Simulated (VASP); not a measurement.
Hf3SnS4:

```
Hf Sn S
1.0
     3.72213    0.03217    0.04083
    -1.83320    3.10045   -0.02156
     0.19779   -0.00639   17.78009
Hf Sn S
3 1 4
Direct
  0.67866 0.32707 0.00451
  0.31234 0.65674 0.37444
  0.33728 0.65352 0.63156
  0.01648 0.00429 0.49944
  0.00532 0.01830 0.92049
  0.35828 0.68153 0.08473
  0.67452 0.34921 0.29359
  0.67565 0.34470 0.70455
```

The cell was built by a generator and needn't be a form met in nature.

* Program: VASP 6.6.1
* Task: relaxation of cell and atoms
* Functional: PBE
* Potentials or basis: VASP PAW PBE potentials, release 64 (Hf_pv, Sn_d, S)
* Cutoff: 520 eV
* k mesh: 7 × 7 × 2
* Occupations: gaussian, width 0.15 eV
* Spin: no spin polarisation

At the start: pressure -2.5 GPa; volume 25.78 Å³/atom.

Where does the relaxation end?

Over 16 steps the energy falls by 31.8 meV/atom and the volume is 24.69 Å³/atom (-4.2 %); space group Cm (No. 8, to 0.05 Å).

The path:
```
step  energy change (eV)  largest force (eV/Å)  pressure (GPa)  volume (Å³)
   1              0.0000                1.0002           -2.49       206.21
   2             -0.1528                0.7283            2.59       194.44
   3             -0.1764                0.7472            1.07       197.41
   4             -0.2256                0.3947           -0.46       199.12
   5             -0.2267                0.4016           -0.29       198.89
   6             -0.2432                0.1541           -0.14       198.02
   7             -0.2467                0.1586           -0.04       197.46
   8             -0.2509                0.0725            0.13       197.10
   9             -0.2513                0.0802            0.16       196.97
  10             -0.2506                0.1344            0.31       196.71
  11             -0.2513                0.0939            0.23       196.90
  12             -0.2531                0.0812           -0.23       197.74
  13             -0.2531                0.0774           -0.17       197.65
  14             -0.2541                0.0481            0.07       197.25
  15             -0.2542                0.0407            0.05       197.34
  16             -0.2544                0.0237            0.03       197.48
```

Final structure:
```xyz
8
Lattice="3.6164 -0.0011 -0.0093 -1.8085 3.1352 0.0088 -0.0429 0.0237 17.4210" Properties=species:S:1:pos:R:3 pbc="T T T"
Hf    1.8405    1.0756    0.0527
Hf   -0.0246    2.1099    6.5294
Hf   -0.0037    2.1069   10.9211
Sn   -0.0052    0.0177    8.7232
S    -0.0121    0.0533   16.0181
S     0.0378    2.1154    1.5178
S     1.7806    1.0613    5.1498
S     1.8072    1.0563   12.2916
```

The PBE cell relaxation behind this (8 atoms in its input) needed 8.4 min on 4 MPI ranks of Intel Xeon Platinum 8375C (Ice Lake). Command: `mpirun -np 4 vasp_std > vasp.out`. The host was shared with other jobs.

Refining the calculation:

The output of the VASP run above holds a warning:

```
You have a (more or less) 'small supercell' and for smaller cells
it is recommended to use the reciprocal-space projection scheme!
The real-space optimization is not efficient for small cells and it
is also less accurate ...
Therefore, set LREAL=.FALSE. in the INCAR file.
```

LREAL = Auto evaluates the projectors on a real-space grid. That approximation is meant to save time in large cells, and LREAL = .FALSE. avoids its error.

So the calculation was run again with this line in the INCAR, and nothing else changed:

```
LREAL = .FALSE.
```

The warning no longer appears.

|  | first run | second run |
| --- | --- | --- |
| relaxed volume per atom (Å³) | 24.69 | 24.69 |
| relaxed length of the first cell vector (Å) | 3.616 | 3.619 |

Here the values hardly move, which could only be known by checking.

Both runs used VASP 6.6.1, the later one in a build with local bug fixes. The second took 38 min on one core of an Intel Xeon Platinum 8375C, on a shared host.
